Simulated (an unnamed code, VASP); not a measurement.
# GeCl2 in two plane-wave programs, part 2 of 3

Aim: how closely do two programs agree when they are given the same cell, functional and k mesh? The cell is taken from a series of runs on this material, whose earlier steps may have relaxed, scaled, displaced or heated it; both programs get it as it stands.

VASP 6.6.1 and the unnamed code.

So far: The structure; the unnamed code: zone-centre phonons, LDA.

## 3. VASP: zone-centre phonons, LDA

Level of this step: LDA; plane waves and PAW (Ge_d, Cl) (VASP).

The same cell, functional (in two slightly different forms) and mesh now go to VASP, with its own data sets.

Lines of VASP's logs that name or quote its potential files are left out.

INCAR

```
SYSTEM = GeCl2
PREC = Accurate
ENCUT = 500
EDIFF = 1E-08
NELM = 120
ISMEAR = 0
SIGMA = 0.01
LREAL = .FALSE.
ALGO = Normal
GGA = CA
NBANDS = 20
LORBIT = 11
LWAVE = .FALSE.
LCHARG = .FALSE.
ISIF = 2
LDIPOL = .TRUE.
IDIPOL = 3
DIPOL = 0.5 0.5 0.342
LVHAR = .TRUE.
IBRION = 8
LEPSILON = .TRUE.
LASPH = .TRUE.
GGA_COMPAT = .FALSE.
EFERMI = MIDGAP
NELMDL = -8
KPAR = 2
```

POSCAR

```
GeCl2
1.0
    3.7904598790      0.0000000000      0.0000000000
   -1.8952299395      3.2826345472      0.0000000000
    0.0000000000      0.0000000000     29.2000000000
Ge Cl
1 2
Direct
    0.0000000000      0.0000000000      0.3424657534
    0.3333333333      0.6666666667      0.3927215436
    0.6666666667      0.3333333333      0.2922099632
```

KPOINTS

```
Automatic mesh
0
Gamma
9 9 1
0 0 0
```

The projector-augmented-wave data sets are Ge_d and Cl (LDA family, release 64).

Started as:

```bash
$ mpirun -np 2 vasp_std
```

What it wrote:

```text
[banner, memory and clock lines left out]
running    2 mpi-ranks, on    1 nodes
 distrk:  each k-point on    1 cores,    2 groups
 distr:  one band on    1 cores,    1 groups

 POSCAR found type information on POSCAR GeCl
 POSCAR found :  2 types and       3 ions
 LDA part: xc-table for (Slater(with rela. corr.)+CA(PZ))
 , standard interpolation
 POSCAR, INCAR and KPOINTS ok, starting setup
 FFT: planning ... GRIDC
 FFT: planning ... GRID_SOFT
 FFT: planning ... GRID
 WAVECAR not read
 entering main loop
       N       E                     dE             d eps       ncg     rms          rms(c)
DAV:   1     0.220691000223E+03    0.22069E+03   -0.11527E+04   552   0.120E+03
DAV:   2     0.253434885867E+02   -0.19535E+03   -0.18889E+03   656   0.242E+02
DAV:   3    -0.105273432666E+02   -0.35871E+02   -0.35684E+02   604   0.118E+02
DAV:   4    -0.120976866536E+02   -0.15703E+01   -0.15600E+01   616   0.329E+01
DAV:   5    -0.121525889240E+02   -0.54902E-01   -0.54897E-01   696   0.619E+00
DAV:   6    -0.121532752778E+02   -0.68635E-03   -0.68634E-03   728   0.597E-01
DAV:   7    -0.121533025913E+02   -0.27314E-04   -0.27313E-04   724   0.102E-01
DAV:   8    -0.121533041809E+02   -0.15896E-05   -0.15896E-05   740   0.210E-02    0.625E+00
DAV:   9    -0.118530466999E+02    0.30026E+00   -0.89058E-01   672   0.609E+00    0.389E+00
DAV:  10    -0.118449999677E+02    0.80467E-02   -0.18270E-01   588   0.220E+00    0.994E-01
DAV:  11    -0.118414553466E+02    0.35446E-02   -0.32425E-02   632   0.142E+00    0.139E-01
DAV:  12    -0.118413765994E+02    0.78747E-04   -0.18805E-03   564   0.314E-01    0.757E-02
DAV:  13    -0.118414397749E+02   -0.63175E-04   -0.17294E-04   684   0.780E-02    0.333E-02
DAV:  14    -0.118415191158E+02   -0.79341E-04   -0.11378E-05   564   0.228E-02    0.109E-02
[...]
DAV:  21    -0.118417022965E+02   -0.80213E-06   -0.35339E-08   500   0.784E-04    0.314E-04
DAV:  22    -0.118417026782E+02   -0.38170E-06   -0.21248E-08   488   0.571E-04    0.188E-04
DAV:  23    -0.118417027455E+02   -0.67266E-07   -0.46446E-09   532   0.366E-04    0.127E-04
DAV:  24    -0.118417028060E+02   -0.60467E-07   -0.19134E-10   400   0.162E-04    0.555E-05
DAV:  25    -0.118417028595E+02   -0.53550E-07   -0.57660E-10   468   0.152E-04    0.868E-05
DAV:  26    -0.118417028890E+02   -0.29532E-07    0.48613E-10   364   0.693E-05    0.147E-05
DAV:  27    -0.118417029119E+02   -0.22874E-07    0.43754E-10   364   0.834E-05    0.459E-05
DAV:  28    -0.118417029205E+02   -0.86093E-08    0.51592E-10   336   0.590E-05
   1 F= -.11841703E+02 E0= -.11841703E+02  d E =0.000000E+00
 Linear response reoptimize wavefunctions to high precision
DAV:   1    -0.118417029244E+02   -0.39208E-08    0.53361E-10   404   0.362E-05
DAV:   2    -0.118417029244E+02    0.70941E-10    0.55214E-10   340   0.189E-05
 Linear response G [H, r] |phi>, progress :
  Direction:   1
       N       E                     dE             d eps       ncg     rms
RMM:   1    -0.493135643221E+02   -0.49314E+02    0.11752E+03   591   0.558E+02
RMM:   2    -0.745697717620E+02   -0.25256E+02   -0.75382E+01  1015   0.425E+01
RMM:   3    -0.755439611888E+02   -0.97419E+00   -0.28142E+00  1088   0.106E+01
RMM:   4    -0.755924079893E+02   -0.48447E-01   -0.22080E-01  1101   0.268E+00
RMM:   5    -0.755966892219E+02   -0.42812E-02   -0.27265E-02  1120   0.816E-01
RMM:   6    -0.755971066515E+02   -0.41743E-03   -0.34212E-03  1122   0.269E-01
RMM:   7    -0.755971714365E+02   -0.64785E-04   -0.45035E-04  1138   0.975E-02
RMM:   8    -0.755971844471E+02   -0.13011E-04   -0.21200E-04  1132   0.269E-02
RMM:   9    -0.755971848140E+02   -0.36688E-06   -0.17676E-04  1142   0.111E-02
RMM:  10    -0.755971819332E+02    0.28808E-05    0.41890E-05  1093   0.441E-03
RMM:  11    -0.755971917478E+02   -0.98146E-05    0.41600E-04  1059   0.333E-03
RMM:  12    -0.755971827504E+02    0.89974E-05    0.79090E-05   972   0.285E-03
RMM:  13    -0.755971832070E+02   -0.45656E-06    0.39618E-04   887   0.278E-03
RMM:  14    -0.755971906051E+02   -0.73981E-05   -0.61353E-04   812   0.275E-03
RMM:  15    -0.755971874064E+02    0.31987E-05    0.15533E-05   787   0.272E-03
 Linear response G [H, r] |phi>, progress :
  Direction:   2
       N       E                     dE             d eps       ncg     rms
RMM:   1    -0.497160581854E+02   -0.49716E+02    0.11975E+03   587   0.562E+02
RMM:   2    -0.787040213850E+02   -0.28988E+02   -0.70601E+01  1008   0.418E+01
[...]
RMM:   8    -0.132735080024E+00    0.16535E-02   -0.12699E-03   980   0.120E-01    0.321E-02
RMM:   9    -0.131671709503E+00    0.10634E-02   -0.41056E-04   987   0.643E-02    0.203E-02
RMM:  10    -0.131420135041E+00    0.25157E-03   -0.91452E-05  1050   0.286E-02    0.919E-03
RMM:  11    -0.131065359120E+00    0.35478E-03   -0.12417E-04   993   0.270E-02    0.508E-03
RMM:  12    -0.130975182895E+00    0.90176E-04   -0.41318E-05  1036   0.144E-02    0.334E-03
RMM:  13    -0.130945869912E+00    0.29313E-04   -0.63683E-06  1013   0.784E-03    0.197E-03
RMM:  14    -0.131008793975E+00   -0.62924E-04    0.20659E-05  1058   0.612E-03    0.866E-04
RMM:  15    -0.131068633065E+00   -0.59839E-04   -0.58476E-06  1060   0.267E-03    0.984E-04
RMM:  16    -0.131118034385E+00   -0.49401E-04    0.89794E-06  1062   0.240E-03    0.301E-04
[...]
Degree of freedom:   2/  4
       N       E                     dE             d eps       ncg     rms          rms(c)
RMM:   1    -0.220122994382E+00   -0.22012E+00    0.40937E+00   594   0.385E+01
RMM:   2    -0.225982156680E+00   -0.58592E-02   -0.35266E-02  1006   0.114E+00    0.414E-01
RMM:   3    -0.206737658376E+00    0.19244E-01   -0.17504E-02   992   0.639E-01    0.315E-01
RMM:   4    -0.205545198512E+00    0.11925E-02   -0.25979E-03  1017   0.233E-01    0.170E-01
RMM:   5    -0.204973190248E+00    0.57201E-03   -0.19791E-03  1028   0.164E-01    0.585E-02
RMM:   6    -0.205078549969E+00   -0.10536E-03   -0.31181E-04  1091   0.666E-02    0.271E-02
RMM:   7    -0.205197589568E+00   -0.11904E-03   -0.81176E-05  1025   0.363E-02    0.637E-03
RMM:   8    -0.205225499067E+00   -0.27909E-04   -0.27131E-05  1040   0.163E-02    0.412E-03
RMM:   9    -0.205283661156E+00   -0.58162E-04   -0.14770E-05  1014   0.124E-02    0.304E-03
RMM:  10    -0.205310590429E+00   -0.26929E-04   -0.85271E-06  1056   0.808E-03    0.120E-03
RMM:  11    -0.205315522420E+00   -0.49320E-05   -0.93831E-07  1064   0.374E-03    0.665E-04
RMM:  12    -0.205313821519E+00    0.17009E-05   -0.31500E-06  1018   0.284E-03    0.380E-04
RMM:  13    -0.205311671172E+00    0.21503E-05   -0.10661E-06  1097   0.105E-03    0.170E-04
RMM:  14    -0.205309451556E+00    0.22196E-05   -0.25526E-06  1022   0.890E-04    0.109E-04
RMM:  15    -0.205307043935E+00    0.24076E-05   -0.31857E-06  1053   0.451E-04    0.653E-05
RMM:  16    -0.205305327230E+00    0.17167E-05   -0.63064E-07  1051   0.314E-04    0.479E-05
RMM:  17    -0.205304153423E+00    0.11738E-05   -0.62241E-07  1033   0.199E-04    0.338E-05
RMM:  18    -0.205303875233E+00    0.27819E-06   -0.66762E-08  1057   0.895E-05    0.175E-05
RMM:  19    -0.205303691247E+00    0.18399E-06   -0.14156E-08  1012   0.618E-05    0.875E-06
RMM:  20    -0.205303611690E+00    0.79556E-07   -0.23695E-09  1019   0.414E-05    0.176E-06
RMM:  21    -0.205303599688E+00    0.12003E-07    0.12299E-08  1032   0.226E-05    0.258E-06
RMM:  22    -0.205303604274E+00   -0.45863E-08    0.17151E-08  1010   0.149E-05    0.632E-07
 first order change of Fermi-energy   0.36542E+00
 force on displaced ion       1 direction 3 :   0.000  -0.000   6.104
 Born effective charge ion    1 direction 3 :  -0.000   0.000   2.493
 Linear response progress:
  Degree of freedom:   3/  4
       N       E                     dE             d eps       ncg     rms          rms(c)
RMM:   1    -0.183165063510E+00   -0.18317E+00    0.18521E-02  3780   0.224E+00
RMM:   2    -0.182388583150E+00    0.77648E-03   -0.99026E-03  3054   0.566E-01    0.874E-02
RMM:   3    -0.182793013261E+00   -0.40443E-03   -0.39138E-04  3143   0.128E-01    0.367E-02
RMM:   4    -0.183042828407E+00   -0.24982E-03   -0.33883E-05  3284   0.346E-02    0.104E-02
RMM:   5    -0.183119506941E+00   -0.76679E-04   -0.50645E-06  3409   0.117E-02    0.401E-03
RMM:   6    -0.183093031112E+00    0.26476E-04   -0.66969E-07  3353   0.455E-03    0.115E-03
RMM:   7    -0.183104113167E+00   -0.11082E-04   -0.18190E-07  3306   0.155E-03    0.711E-04
RMM:   8    -0.183105705277E+00   -0.15921E-05   -0.17292E-07  3553   0.504E-04    0.108E-04
RMM:   9    -0.183105039175E+00    0.66610E-06    0.50521E-07  3462   0.145E-04    0.409E-05
RMM:  10    -0.183104501933E+00    0.53724E-06   -0.29884E-07  3429   0.912E-05    0.135E-05
RMM:  11    -0.183104477857E+00    0.24076E-07   -0.35327E-07  3682   0.482E-05    0.762E-06
RMM:  12    -0.183104550446E+00   -0.72589E-07   -0.11947E-07  3426   0.371E-05    0.210E-06
RMM:  13    -0.183104566253E+00   -0.15807E-07   -0.31885E-08  3098   0.325E-05    0.685E-07
RMM:  14    -0.183104562232E+00    0.40213E-08   -0.16059E-08  2468   0.312E-05    0.311E-07
 first order change of Fermi-energy   0.31649E-04
 force on displaced ion       2 direction 1 :  -1.960  -0.000   0.001
 Born effective charge ion    2 direction 1 :  -2.118   0.000  -0.000
 Linear response progress:
  Degree of freedom:   4/  4
       N       E                     dE             d eps       ncg     rms          rms(c)
RMM:   1    -0.256633132651E+00   -0.25663E+00   -0.19182E-01  1144   0.239E+00
RMM:   2    -0.221029015239E+00    0.35604E-01   -0.20007E-02   955   0.758E-01    0.226E-01
RMM:   3    -0.219805853701E+00    0.12232E-02   -0.29920E-03   918   0.260E-01    0.871E-02
RMM:   4    -0.219771663419E+00    0.34190E-04   -0.34884E-04   987   0.917E-02    0.411E-02
RMM:   5    -0.219934248450E+00   -0.16259E-03   -0.69661E-05   976   0.343E-02    0.182E-02
RMM:   6    -0.220097760568E+00   -0.16351E-03   -0.10675E-05   967   0.170E-02    0.715E-03
RMM:   7    -0.220191440996E+00   -0.93680E-04   -0.26981E-06   994   0.738E-03    0.253E-03
RMM:   8    -0.220253477518E+00   -0.62037E-04   -0.17594E-06   967   0.437E-03    0.115E-03
RMM:   9    -0.220293345277E+00   -0.39868E-04   -0.10964E-06   987   0.301E-03    0.640E-04
RMM:  10    -0.220327495548E+00   -0.34150E-04   -0.14019E-06  1025   0.272E-03    0.322E-04
RMM:  11    -0.220330009114E+00   -0.25136E-05   -0.24284E-06  1017   0.109E-03    0.231E-04
RMM:  12    -0.220332184524E+00   -0.21754E-05   -0.16386E-06  1029   0.999E-04    0.901E-05
RMM:  13    -0.220330724725E+00    0.14598E-05    0.40713E-07  1041   0.439E-04    0.653E-05
RMM:  14    -0.220328715218E+00    0.20095E-05    0.16257E-06  1032   0.330E-04    0.339E-05
RMM:  15    -0.220326965461E+00    0.17498E-05    0.11016E-06  1044   0.204E-04    0.180E-05
RMM:  16    -0.220325998133E+00    0.96733E-06    0.62351E-07  1037   0.147E-04    0.115E-05
RMM:  17    -0.220325326757E+00    0.67138E-06   -0.96929E-09  1017   0.104E-04    0.426E-06
RMM:  18    -0.220325216591E+00    0.11017E-06    0.84538E-08  1021   0.628E-05    0.236E-06
RMM:  19    -0.220325157816E+00    0.58775E-07    0.30169E-08  1007   0.545E-05    0.148E-06
RMM:  20    -0.220325220386E+00   -0.62570E-07    0.78026E-08  1009   0.405E-05    0.758E-07
RMM:  21    -0.220325279308E+00   -0.58922E-07   -0.40125E-08   968   0.387E-05    0.675E-07
RMM:  22    -0.220325337116E+00   -0.57808E-07   -0.17001E-08   969   0.371E-05    0.695E-07
RMM:  23    -0.220325392646E+00   -0.55530E-07    0.30789E-08   939   0.367E-05    0.365E-07
RMM:  24    -0.220325399618E+00   -0.69725E-08   -0.64173E-08   756   0.354E-05    0.208E-07
 first order change of Fermi-energy  -0.69622E+00
 force on displaced ion       2 direction 3 :  -0.000  -0.000  -8.957
 Born effective charge ion    2 direction 3 :   0.000   0.000   0.810
 Born effective charges drift removed
 Linear response finished
```

## Going back: the dipole correction in a response run

The input of VASP's phonon run in step 3 combines linear response (IBRION = 8) with the dipole correction (LDIPOL). VASP doesn't warn of that, but in this version the combination can spoil the modes that move atoms along the normal. The modes show it: a free slab can be moved in any direction at no cost, so three of them must be zero, yet only two lie within 10 cm⁻¹ of zero.

The rerun leaves the dipole correction out. Changes to INCAR:

```diff
-LDIPOL = .TRUE.
-IDIPOL = 3
-DIPOL = 0.5 0.5 0.342
-LVHAR = .TRUE.
-KPAR = 2
+KPAR = 4
```

KPAR shares the k points among the ranks. Before and after:

| run | LDIPOL | Born charge xx of the first Cl (e) |
| --- | --- | --- |
| first run | on | -2.118 |
| rerun | off | -2.118 |
| finite displacements | on | none |

The modes in cm⁻¹, with imaginary ones negative and each column sorted, so that a row need not be the same vibration throughout:

| no. | first run | rerun | finite displacements |
| --- | --- | --- | --- |
| 1 | -181.4 | -3.5 | -0.8 |
| 2 | -3.4 | -3.5 | -0.8 |
| 3 | -3.4 | -0.7 | -0.3 |
| 4 | 71.0 | 71.0 | 73.3 |
| 5 | 71.0 | 71.0 | 73.3 |
| 6 | 165.1 | 165.1 | 165.3 |
| 7 | 165.1 | 165.1 | 165.3 |
| 8 | 202.7 | 202.1 | 202.1 |
| 9 | 326.1 | 266.8 | 268.8 |

Finite displacements (IBRION = 6) are an independent check, and do work with the dipole correction. Row by row, the rerun and that check differ by at most 2.7 cm⁻¹. The first run was on 2 MPI ranks of Intel Xeon 6975P-C (Granite Rapids), shared host. The new runs used another build of VASP 6.6.1, on 4 MPI ranks of AMD EPYC (Zen 3) in a virtual machine, shared host.

Row by row, the first run and the rerun differ most at no. 1 (-181.4 against -3.5 cm⁻¹) and no. 9 (326.1 against 266.8 cm⁻¹). The new values replace the first ones. The other numbers above are still those of the first settings.

[end of part 2 of 3]

[Lines on the potential files, build, host, timing and source positions are cut from VASP's logs without a mark.]

[Logs are printed without paths, hosts, clocks, repeated set-up lines and the standing remarks that a program may print on its own settings, such as how far it seeks lower states.]

[Hosts, paths, dates, database ids (printed as entryN), source tags and the programs' standing remarks are cut or masked in the printed files.]

[VASP runs that did not converge can be left out without a line of their own.]
